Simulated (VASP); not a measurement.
Write the native input for VASP 6.6.1 that does the following.

```yaml
Task: relaxation of cell and atoms
Functional: PBE
Potentials_or_basis: VASP PAW PBE potentials, release 64 (B, W_sv)
Cutoff: 600 eV
k_mesh: 6 × 6 × 4
Occupations: gaussian, width 0.1 eV
Spin: no spin polarisation
Dipole_correction: no
Further_INCAR_settings: ALGO = Normal; EDIFF = 1e-06; IBRION = 2; EDIFFG = -0.04; NSW = 90; ISIF = 3
```

The structure of B5W lies in POSCAR:

```
B5W
1.0
    2.9573078037      0.0000000000      0.0000000000
    0.0000000000      2.9573078037      0.0000000000
    0.0000000000      0.0000000000      6.0207246962
B W
5 1
Direct
    0.5000000000      0.5000000000      0.7005704016
    0.5000000000      0.5000000000      0.2994295984
    0.5000000000      0.0000000000      0.5000000000
    0.0000000000      0.5000000000      0.5000000000
    0.5000000000      0.5000000000      0.0000000000
    0.0000000000      0.0000000000      0.0000000000
```

One way to write it, as run:

INCAR

```
PREC = Accurate
ENCUT = 600
EDIFF = 1E-6
ISMEAR = 0
SIGMA = 0.1
LREAL = False
LASPH = True
NELM = 100
ALGO = Normal
ISIF = 3
LWAVE = False
LCHARG = False
GGA = PE
IBRION = 2
NSW = 90
EDIFFG = -0.04
```

KPOINTS

```
regular mesh
0
Gamma
  6 6 4
```

Potentials or basis: VASP PAW PBE potentials, release 64 (B, W_sv).

Command:

```bash
$ cat potpaw_PBE.64/B/POTCAR potpaw_PBE.64/W_sv/POTCAR > POTCAR
$ mpirun -np 1 vasp_std > vasp.out
```

It gave:

* Relaxed volume: 8.74 Å³/atom
* Relaxed cell: a = 2.954 Å, b = 2.954 Å, c = 6.007 Å, α = 90.00°, β = 90.00°, γ = 90.00°
* Space group after relaxing (to 0.05 Å): P4/mmm (No. 123)
* Energy gained by relaxing: 1.2 meV/atom
* Ionic steps: 4
* Pressure after relaxing: -0.4 GPa
* Largest force after relaxing: 0.033 eV/Å

It took 28 s on 1 thread of Intel(R) Xeon(R) 6975P-C (Granite Rapids), on a shared host, peak memory 0.19 GiB.

Follow-up:

The output of the VASP run above holds a warning:

```
Your highest band is occupied at some k-points! Unless you are
performing a calculation for an insulator or semiconductor, without
unoccupied bands, you have included TOO FEW BANDS!! Please increase
the parameter NBANDS in file INCAR to ensure that the highest band
is unoccupied at all k-points. It is always recommended to include
a few unoccupied bands to accelerate the convergence of
molecular-dynamics runs (even for insulators or semiconductors),
since the presence of unoccupied bands improves wavefunction
prediction and helps to suppress 'band-crossings'.
```

With 18 bands the highest one wasn't always empty. A run without an empty band can't tell whether further states should be occupied, and if they should, its results are off.

So the calculation was run again with this line in the INCAR, and nothing else changed:

```
NBANDS = 26
```

The warning no longer appears.

|  | first run | second run |
| --- | --- | --- |
| relaxed volume per atom (Å³) | 8.74 | 8.74 |
| relaxed length of the first cell vector (Å) | 2.954 | 2.954 |
| relaxed length of the third cell vector (Å) | 6.007 | 6.007 |

Here the values hardly move, which could only be known by checking.

Both runs used VASP 6.6.1, the later one in a build with local bug fixes. The second took 47 s on one core of an Intel Xeon 6975P-C, on a shared host.
